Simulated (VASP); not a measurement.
# C on the N site in a supercell of GaN, part 2 of 17

Wanted: what C on the N site costs in GaN and how the lattice relaxes round it. The start is a cell from a database of measured crystal structures.

VASP 6.6.1, plane waves and PAW; the level of theory is named at each step.

So far. Step 2 (Relax the host again, on a new basis): The run ended after 3 ionic steps, 0.000 eV below its first step, once forces and stress met EDIFFG = -0.02. The relaxed cell has a = 3.247, c = 5.283 Å (conventional setting).

The database entry behind the starting cell differs from later determinations by our own check (about 0.3 % short, ideal inner coordinate), so it need not match the best structure at ambient conditions.

### Step 3. Screening in the host

Level of this step: PBE; plane waves and PAW (Ga, N) (VASP).

Charged cells interact with their images through the host's screening, so the correction needs its dielectric constant.

The input, INCAR:

```
SYSTEM = GaN
PREC = Accurate
ENCUT = 400
EDIFF = 1E-08
NELM = 120
ISMEAR = 0
SIGMA = 0.05
LREAL = .FALSE.
ALGO = Normal
GGA = PE
NBANDS = 14
LWAVE = .FALSE.
LCHARG = .FALSE.
LEPSILON = .TRUE.
IBRION = 8
NSW = 1
```

The input, POSCAR:

```
GaN
1.0
    3.2474837133      0.0000000000      0.0000000000
   -1.6237418566      2.8124033940      0.0000000000
    0.0000000000      0.0000000000      5.2829940261
Ga N
2 2
Direct
    0.6666666667      0.3333333333      0.4990677353
    0.3333333333      0.6666666667      0.9990677353
    0.6666666667      0.3333333333      0.8759322647
    0.3333333333      0.6666666667      0.3759322647
```

The input, KPOINTS:

```
Automatic mesh
0
Gamma
5 5 3
0 0 0
```

PAW data sets: Ga and N (PBE family, release 64).

Launch:

```bash
$ export OMP_NUM_THREADS=5
$ mpirun -np 1 vasp_std
```

Log:

```text
[... set-up lines as in an earlier step ...]
 entering main loop
       N       E                     dE             d eps       ncg     rms          rms(c)
DAV:   1     0.466946990436E+02    0.46695E+02   -0.65019E+03   280   0.825E+02
DAV:   2    -0.245545262052E+02   -0.71249E+02   -0.65421E+02   390   0.175E+02
DAV:   3    -0.282656896396E+02   -0.37112E+01   -0.36896E+01   370   0.432E+01
DAV:   4    -0.282930146447E+02   -0.27325E-01   -0.27309E-01   310   0.412E+00
DAV:   5    -0.282933487554E+02   -0.33411E-03   -0.33409E-03   358   0.410E-01    0.125E+01
DAV:   6    -0.244002369283E+02    0.38931E+01   -0.11402E+01   316   0.238E+01    0.506E+00
DAV:   7    -0.243752999104E+02    0.24937E-01   -0.65846E-01   298   0.582E+00    0.301E+00
DAV:   8    -0.243281891532E+02    0.47111E-01   -0.63651E-02   310   0.219E+00    0.406E-01
DAV:   9    -0.243245893180E+02    0.35998E-02   -0.10484E-02   358   0.761E-01    0.171E-01
DAV:  10    -0.243251882926E+02   -0.59897E-03   -0.15629E-03   298   0.270E-01    0.500E-02
DAV:  11    -0.243251809956E+02    0.72970E-05   -0.43664E-05   382   0.507E-02    0.188E-02
DAV:  12    -0.243251850684E+02   -0.40728E-05   -0.12534E-05   292   0.277E-02    0.638E-03
DAV:  13    -0.243251849282E+02    0.14021E-06   -0.47737E-07   358   0.478E-03    0.494E-03
DAV:  14    -0.243251849634E+02   -0.35162E-07   -0.14335E-07   328   0.276E-03    0.167E-03
DAV:  15    -0.243251850097E+02   -0.46323E-07   -0.42844E-08   346   0.154E-03    0.639E-05
DAV:  16    -0.243251850134E+02   -0.37484E-08   -0.71744E-10   158   0.209E-04
 LRF_COMMUTATOR internal error: the vector H(1)-e(1) S(1) |phi(0)> is not orthogonal to |phi(0)>
   (-1.2929242417852004E-004,2.2715932867373168E-015)
 LRF_COMMUTATOR internal error: the vector H(1)-e(1) S(1) |phi(0)> is not orthogonal to |phi(0)>
   (1.5332742470324304E-004,-2.5264648229397779E-014)
 LRF_COMMUTATOR internal error: the vector H(1)-e(1) S(1) |phi(0)> is not orthogonal to |phi(0)>
   (-1.2435195639894786E-004,8.2572837456496018E-016)
 LRF_COMMUTATOR internal error: the vector H(1)-e(1) S(1) |phi(0)> is not orthogonal to |phi(0)>
   (1.1436402444065744E-004,-1.1855317075259997E-014)
 LRF_COMMUTATOR internal error: the vector H(1)-e(1) S(1) |phi(0)> is not orthogonal to |phi(0)>
   (1.5211006428096576E-004,-6.7645541945715593E-015)
 LRF_COMMUTATOR internal error: the vector H(1)-e(1) S(1) |phi(0)> is not orthogonal to |phi(0)>
   (1.0013358156112095E-004,1.0882787726540499E-014)
 LRF_COMMUTATOR internal error: the vector H(1)-e(1) S(1) |phi(0)> is not orthogonal to |phi(0)>
   (-1.0297938514673352E-004,-5.1000870193718129E-015)
 LRF_COMMUTATOR internal error: the vector H(1)-e(1) S(1) |phi(0)> is not orthogonal to |phi(0)>
   (1.0896855404361749E-004,3.1388086574324348E-014)
 LRF_COMMUTATOR internal error: the vector H(1)-e(1) S(1) |phi(0)> is not orthogonal to |phi(0)>
   (-1.2929242417852004E-004,2.2715932867373168E-015)
 LRF_COMMUTATOR internal error: the vector H(1)-e(1) S(1) |phi(0)> is not orthogonal to |phi(0)>
   (1.5332742470324304E-004,-2.5264648229397779E-014)
 LRF_COMMUTATOR internal error: the vector H(1)-e(1) S(1) |phi(0)> is not orthogonal to |phi(0)>
   (-1.2435195639894786E-004,8.2572837456496018E-016)
 LRF_COMMUTATOR internal error: the vector H(1)-e(1) S(1) |phi(0)> is not orthogonal to |phi(0)>
   (1.1436402444065744E-004,-1.1855317075259997E-014)
 LRF_COMMUTATOR internal error: the vector H(1)-e(1) S(1) |phi(0)> is not orthogonal to |phi(0)>
   (1.5211006428096576E-004,-6.7645541945715593E-015)
 LRF_COMMUTATOR internal error: the vector H(1)-e(1) S(1) |phi(0)> is not orthogonal to |phi(0)>
   (1.0013358156112095E-004,1.0882787726540499E-014)
 LRF_COMMUTATOR internal error: the vector H(1)-e(1) S(1) |phi(0)> is not orthogonal to |phi(0)>
   (-1.0297938514673352E-004,-5.1000870193718129E-015)
 LRF_COMMUTATOR internal error: the vector H(1)-e(1) S(1) |phi(0)> is not orthogonal to |phi(0)>
   (1.0896855404361749E-004,3.1388086574324348E-014)
 LRF_COMMUTATOR internal error: the vector H(1)-e(1) S(1) |phi(0)> is not orthogonal to |phi(0)>
   (-1.2929242417852004E-004,2.2715932867373168E-015)
 LRF_COMMUTATOR internal error: the vector H(1)-e(1) S(1) |phi(0)> is not orthogonal to |phi(0)>
   (1.5332742470324304E-004,-2.5264648229397779E-014)
 LRF_COMMUTATOR internal error: the vector H(1)-e(1) S(1) |phi(0)> is not orthogonal to |phi(0)>
   (-1.2435195639894786E-004,8.2572837456496018E-016)
 LRF_COMMUTATOR internal error: the vector H(1)-e(1) S(1) |phi(0)> is not orthogonal to |phi(0)>
   (1.1436402444065744E-004,-1.1855317075259997E-014)
 LRF_COMMUTATOR internal error: the vector H(1)-e(1) S(1) |phi(0)> is not orthogonal to |phi(0)>
   (1.5211006428096576E-004,-6.7645541945715593E-015)
 LRF_COMMUTATOR internal error: the vector H(1)-e(1) S(1) |phi(0)> is not orthogonal to |phi(0)>
   (1.0013358156112095E-004,1.0882787726540499E-014)
 LRF_COMMUTATOR internal error: the vector H(1)-e(1) S(1) |phi(0)> is not orthogonal to |phi(0)>
   (-1.0297938514673352E-004,-5.1000870193718129E-015)
 LRF_COMMUTATOR internal error: the vector H(1)-e(1) S(1) |phi(0)> is not orthogonal to |phi(0)>
   (1.0896855404361749E-004,3.1388086574324348E-014)
   1 F= -.24325185E+02 E0= -.24325185E+02  d E =-.585896E-15
 Linear response reoptimize wavefunctions to high precision
DAV:   1    -0.243251850153E+02   -0.19074E-08   -0.13101E-10   194   0.971E-05
DAV:   2    -0.243251850153E+02   -0.29274E-11   -0.28762E-11   152   0.433E-05
 Linear response G [H, r] |phi>, progress :
  Direction:   1
       N       E                     dE             d eps       ncg     rms
RMM:   1    -0.658495834387E+02   -0.65850E+02    0.61083E+01   698   0.731E+01
RMM:   2    -0.581561231853E+02    0.76935E+01   -0.69980E+00   474   0.166E+01
RMM:   3    -0.582794644987E+02   -0.12334E+00   -0.24166E+00   506   0.161E+00
RMM:   4    -0.581149154491E+02    0.16455E+00   -0.70027E-01   521   0.232E-01
RMM:   5    -0.580585715400E+02    0.56344E-01   -0.13556E-01   515   0.372E-02
RMM:   6    -0.580474959424E+02    0.11076E-01   -0.24750E-02   540   0.647E-03
RMM:   7    -0.580454064473E+02    0.20895E-02   -0.38279E-03   516   0.115E-03
RMM:   8    -0.580450770274E+02    0.32942E-03   -0.35140E-04   444   0.215E-04
RMM:   9    -0.580450395122E+02    0.37515E-04   -0.19384E-04   353   0.645E-05
RMM:  10    -0.580450199502E+02    0.19562E-04   -0.10679E-06   322   0.445E-05
RMM:  11    -0.580450199499E+02    0.30601E-09    0.63560E-07   313   0.441E-05
RMM:  12    -0.580450199502E+02   -0.34473E-09    0.14552E-07   315   0.438E-05
RMM:  13    -0.580450199499E+02    0.27878E-09    0.96278E-07   282   0.442E-05
 Linear response G [H, r] |phi>, progress :
  Direction:   2
[...]
RMM:   2    -0.905538119086E+00   -0.68141E-01   -0.18022E-02  1130   0.591E-01    0.157E+00
RMM:   3    -0.901788457202E+00    0.37497E-02   -0.47403E-03  1122   0.517E-01    0.909E-01
RMM:   4    -0.945674383989E+00   -0.43886E-01   -0.88994E-03  1117   0.744E-01    0.695E-02
RMM:   5    -0.950373649146E+00   -0.46993E-02   -0.32134E-04  1197   0.131E-01    0.122E-02
RMM:   6    -0.950817521767E+00   -0.44387E-03   -0.68339E-06  1237   0.168E-02    0.508E-03
RMM:   7    -0.950791076473E+00    0.26445E-04   -0.80293E-07  1214   0.654E-03    0.181E-03
RMM:   8    -0.950891540021E+00   -0.10046E-03   -0.16138E-07  1207   0.350E-03    0.540E-04
RMM:   9    -0.950909001835E+00   -0.17462E-04    0.26580E-07  1233   0.953E-04    0.927E-05
RMM:  10    -0.950904808815E+00    0.41930E-05    0.26963E-07  1133   0.158E-04    0.233E-05
RMM:  11    -0.950904613160E+00    0.19566E-06    0.16418E-07   839   0.577E-05    0.439E-06
 change of polarisation eV/A/(eV/A) component  2 :    -0.322     1.769    -0.000
 dielectric tensor                  component  2 :    -1.207     7.636    -0.000
 Linear response to external field, progress :
  Direction:   3
       N       E                     dE             d eps       ncg     rms          rms(c)
RMM:   1    -0.850407295864E+00   -0.85041E+00   -0.49663E+00   572   0.338E+00
RMM:   2    -0.905085565177E+00   -0.54678E-01   -0.18861E-02   459   0.530E-01    0.153E+00
RMM:   3    -0.901354472612E+00    0.37311E-02   -0.42729E-03   450   0.492E-01    0.888E-01
RMM:   4    -0.943778378849E+00   -0.42424E-01   -0.79377E-03   446   0.713E-01    0.669E-02
RMM:   5    -0.946695044107E+00   -0.29167E-02   -0.20087E-04   483   0.987E-02    0.315E-02
RMM:   6    -0.948650044386E+00   -0.19550E-02   -0.27263E-05   473   0.404E-02    0.417E-03
RMM:   7    -0.948842348798E+00   -0.19230E-03   -0.82592E-07   480   0.664E-03    0.135E-03
RMM:   8    -0.948870542056E+00   -0.28193E-04   -0.99044E-08   473   0.248E-03    0.547E-04
RMM:   9    -0.948882176973E+00   -0.11635E-04   -0.16322E-08   479   0.971E-04    0.718E-05
RMM:  10    -0.948882711069E+00   -0.53410E-06    0.78071E-10   417   0.126E-04    0.278E-05
RMM:  11    -0.948882628906E+00    0.82163E-07   -0.47066E-09   330   0.632E-05    0.319E-06
 change of polarisation eV/A/(eV/A) component  3 :    -0.110    -0.101     1.771
 dielectric tensor                  component  3 :    -0.412    -0.380     7.640
 Linear response DOF=            4
 Linear response progress:
  Degree of freedom:   1/  4
       N       E                     dE             d eps       ncg     rms          rms(c)
RMM:   1    -0.815020419948E-02   -0.81502E-02   -0.28476E-03  2204   0.835E-01
RMM:   2    -0.776706397418E-02    0.38314E-03   -0.59943E-04  1827   0.172E-01    0.937E-02
RMM:   3    -0.757222864526E-02    0.19484E-03    0.89911E-06  1827   0.341E-02    0.551E-02
RMM:   4    -0.735365250888E-02    0.21858E-03    0.59979E-07  1724   0.426E-02    0.441E-03
RMM:   5    -0.734807601423E-02    0.55765E-05    0.21646E-06  1867   0.611E-03    0.689E-04
RMM:   6    -0.734642402029E-02    0.16520E-05    0.10439E-07  1916   0.934E-04    0.231E-04
RMM:   7    -0.734636953562E-02    0.54485E-07   -0.37380E-08  1930   0.314E-04    0.659E-05
RMM:   8    -0.734633809132E-02    0.31444E-07    0.11323E-07  1987   0.636E-05    0.302E-05
RMM:   9    -0.734631939527E-02    0.18696E-07    0.12403E-08  1912   0.499E-05    0.632E-06
RMM:  10    -0.734631682257E-02    0.25727E-08    0.21056E-08  1966   0.640E-06    0.259E-06
 first order change of Fermi-energy  -0.55440E-06
 force on displaced ion       1 direction 1 : -13.537  -0.003  -0.000
 Born effective charge ion    1 direction 1 :   2.653   0.000  -0.000
 Linear response progress:
  Degree of freedom:   2/  4
       N       E                     dE             d eps       ncg     rms          rms(c)
RMM:   1    -0.175104611688E-01   -0.17510E-01    0.74767E-03   911   0.108E+00
RMM:   2    -0.143478088374E-01    0.31627E-02   -0.14388E-03   554   0.298E-01    0.114E-01
RMM:   3    -0.139148386988E-01    0.43297E-03   -0.49010E-04   577   0.743E-02    0.669E-02
RMM:   4    -0.135252085945E-01    0.38963E-03   -0.95811E-04   617   0.908E-02    0.122E-02
RMM:   5    -0.134511058579E-01    0.74103E-04   -0.12361E-04   593   0.173E-02    0.790E-03
RMM:   6    -0.134400210305E-01    0.11085E-04    0.48659E-06   575   0.600E-03    0.134E-03
RMM:   7    -0.134408866601E-01   -0.86563E-06    0.16372E-06   596   0.161E-03    0.512E-04
RMM:   8    -0.134417826419E-01   -0.89598E-06   -0.15805E-06   558   0.853E-04    0.954E-05
RMM:   9    -0.134416120147E-01    0.17063E-06    0.50108E-08   612   0.136E-04    0.467E-05
RMM:  10    -0.134415403675E-01    0.71647E-07    0.10792E-07   568   0.951E-05    0.709E-06
RMM:  11    -0.134415539686E-01   -0.13601E-07    0.44633E-08   622   0.133E-05    0.337E-06
RMM:  12    -0.134415642788E-01   -0.10310E-07   -0.22440E-08   578   0.715E-06    0.845E-07
RMM:  13    -0.134415622628E-01    0.20161E-08   -0.43359E-10   501   0.174E-06    0.373E-07
 first order change of Fermi-energy   0.61140E+00
 force on displaced ion       1 direction 3 :   0.000  -0.000 -20.075
 Born effective charge ion    1 direction 3 :   0.000   0.000   2.817
 Linear response progress:
  Degree of freedom:   3/  4
       N       E                     dE             d eps       ncg     rms          rms(c)
RMM:   1    -0.226925218806E+00   -0.22693E+00    0.19951E-01  2054   0.314E+00
RMM:   2    -0.228870775898E+00   -0.19456E-02   -0.47107E-03  1698   0.435E-01    0.146E-01
RMM:   3    -0.229797053054E+00   -0.92628E-03   -0.42680E-04  1679   0.137E-01    0.796E-02
RMM:   4    -0.231119538656E+00   -0.13225E-02   -0.33999E-04  1610   0.116E-01    0.199E-02
RMM:   5    -0.231106506966E+00    0.13032E-04   -0.13291E-05  1897   0.256E-02    0.215E-03
RMM:   6    -0.231100649365E+00    0.58576E-05   -0.31689E-07  1966   0.281E-03    0.933E-04
RMM:   7    -0.231095852815E+00    0.47966E-05    0.21224E-08  1904   0.142E-03    0.955E-05
RMM:   8    -0.231096793418E+00   -0.94060E-06    0.13291E-07  2009   0.170E-04    0.672E-05
RMM:   9    -0.231096907246E+00   -0.11383E-06    0.11902E-07  1975   0.714E-05    0.205E-05
RMM:  10    -0.231096809932E+00    0.97314E-07    0.22165E-08  1985   0.315E-05    0.363E-06
RMM:  11    -0.231096819227E+00   -0.92951E-08    0.76077E-09  1969   0.773E-06    0.885E-07
 first order change of Fermi-energy  -0.44047E-04
 force on displaced ion       3 direction 1 : -13.672   0.000   0.000
 Born effective charge ion    3 direction 1 :  -2.857   0.000  -0.000
 Linear response progress:
  Degree of freedom:   4/  4
       N       E                     dE             d eps       ncg     rms          rms(c)
RMM:   1    -0.242864011148E+00   -0.24286E+00    0.20086E-01   638   0.312E+00
RMM:   2    -0.242817114782E+00    0.46896E-04   -0.39376E-03   525   0.427E-01    0.162E-01
RMM:   3    -0.243437725790E+00   -0.62061E-03   -0.83085E-04   508   0.163E-01    0.865E-02
RMM:   4    -0.244414346228E+00   -0.97662E-03   -0.42755E-04   540   0.105E-01    0.282E-02
RMM:   5    -0.244522468914E+00   -0.10812E-03   -0.81002E-06   577   0.198E-02    0.903E-03
RMM:   6    -0.244572029168E+00   -0.49560E-04   -0.80208E-07   582   0.741E-03    0.170E-03
RMM:   7    -0.244566715945E+00    0.53132E-05   -0.16140E-07   576   0.265E-03    0.598E-04
RMM:   8    -0.244563716831E+00    0.29991E-05   -0.40735E-08   574   0.110E-03    0.238E-04
RMM:   9    -0.244564216342E+00   -0.49951E-06   -0.47707E-10   595   0.358E-04    0.313E-05
RMM:  10    -0.244564279552E+00   -0.63210E-07   -0.73961E-10   610   0.442E-05    0.146E-05
RMM:  11    -0.244564362560E+00   -0.83008E-07   -0.33109E-09   567   0.322E-05    0.360E-06
RMM:  12    -0.244564341775E+00    0.20784E-07   -0.52056E-10   579   0.507E-06    0.127E-06
RMM:  13    -0.244564345281E+00   -0.35053E-08   -0.56024E-09   514   0.300E-06    0.414E-07
 first order change of Fermi-energy  -0.61141E+00
 force on displaced ion       3 direction 3 :   0.000  -0.000 -17.727
 Born effective charge ion    3 direction 3 :  -0.000  -0.000  -2.921
 Born effective charges drift removed
 Linear response finished
```

Elapsed: 2 min, on 1 × NVIDIA H100 80GB HBM3, 81559 MiB with 1 MPI rank of AMD EPYC 7R13 (Zen 3), card shared with another run, shared host; peak memory 1.7 GiB.

### Rerun: too coarse a k mesh for the dielectric tensor

The dielectric tensor of the dielectric run in step 3 comes from a 5×5×3 mesh. It converges far more slowly with the k mesh than the energy does, because the transitions with the least energy weigh most and often lie in a small part of the zone. VASP doesn't warn of that, so only denser meshes can show it.

The rerun has a denser mesh (without the modes, to save time). Changes to INCAR:

```diff
-IBRION = 8
-NSW = 1
+KPAR = 4
```

KPOINTS:

```
Automatic mesh
0
Gamma
20 20 12
0 0 0
```

KPAR shares the k points among the ranks and VASP rounds the bands to 16 for these ranks. The runs of the test:

| run | k mesh | ε∞ xx | ε∞ zz | wall time |
| --- | --- | --- | --- | --- |
| first run | 5×5×3 | 7.636 | 7.640 | 2 min |
| the same again | 5×5×3 | 7.636 | 7.640 | 14 s |
| test | 8×8×5 | 6.140 | 6.283 | 13 s |
| test | 10×10×6 | 5.978 | 6.150 | 19 s |
| test | 15×15×9 | 5.897 | 6.068 | 45 s |
| rerun | 20×20×12 | 5.889 | 6.058 | 1.7 min |

The last two rows agree within 0.010 in ε∞, so these results are converged in this setting to about that. The first run was on 1 × NVIDIA H100 80GB HBM3 (shared with other runs) with 1 MPI rank × 5 threads of AMD EPYC 7R13 (Zen 3), shared host. The new runs used another build of VASP 6.6.1, on 32 MPI ranks of AMD EPYC (Zen 3) in a virtual machine, shared host.

ε∞ xx goes from 7.636 to 5.889 (-22.9 %) and ε∞ zz goes from 7.640 to 6.058 (-20.7 %). These values supersede the first ones. Other numbers and conclusions above still rest on the first settings, and may be off too.

(Continued in part 3 of 17.)

[Lines on the potential files, build, host, timing and source positions are cut from VASP's logs without a mark.]

[Logs are printed without paths, hosts, clocks, repeated set-up lines and the standing remarks that a program may print on its own settings, such as how far it seeks lower states.]

[Hosts, paths, dates, database ids (printed as entryN), source tags and the programs' standing remarks are cut or masked in the printed files.]

[In band tables of VASP the shares of atoms and orbitals are scaled to a sum of 1 inside the atoms' spheres.]

[Runs that stopped without an error message from VASP are left out.]
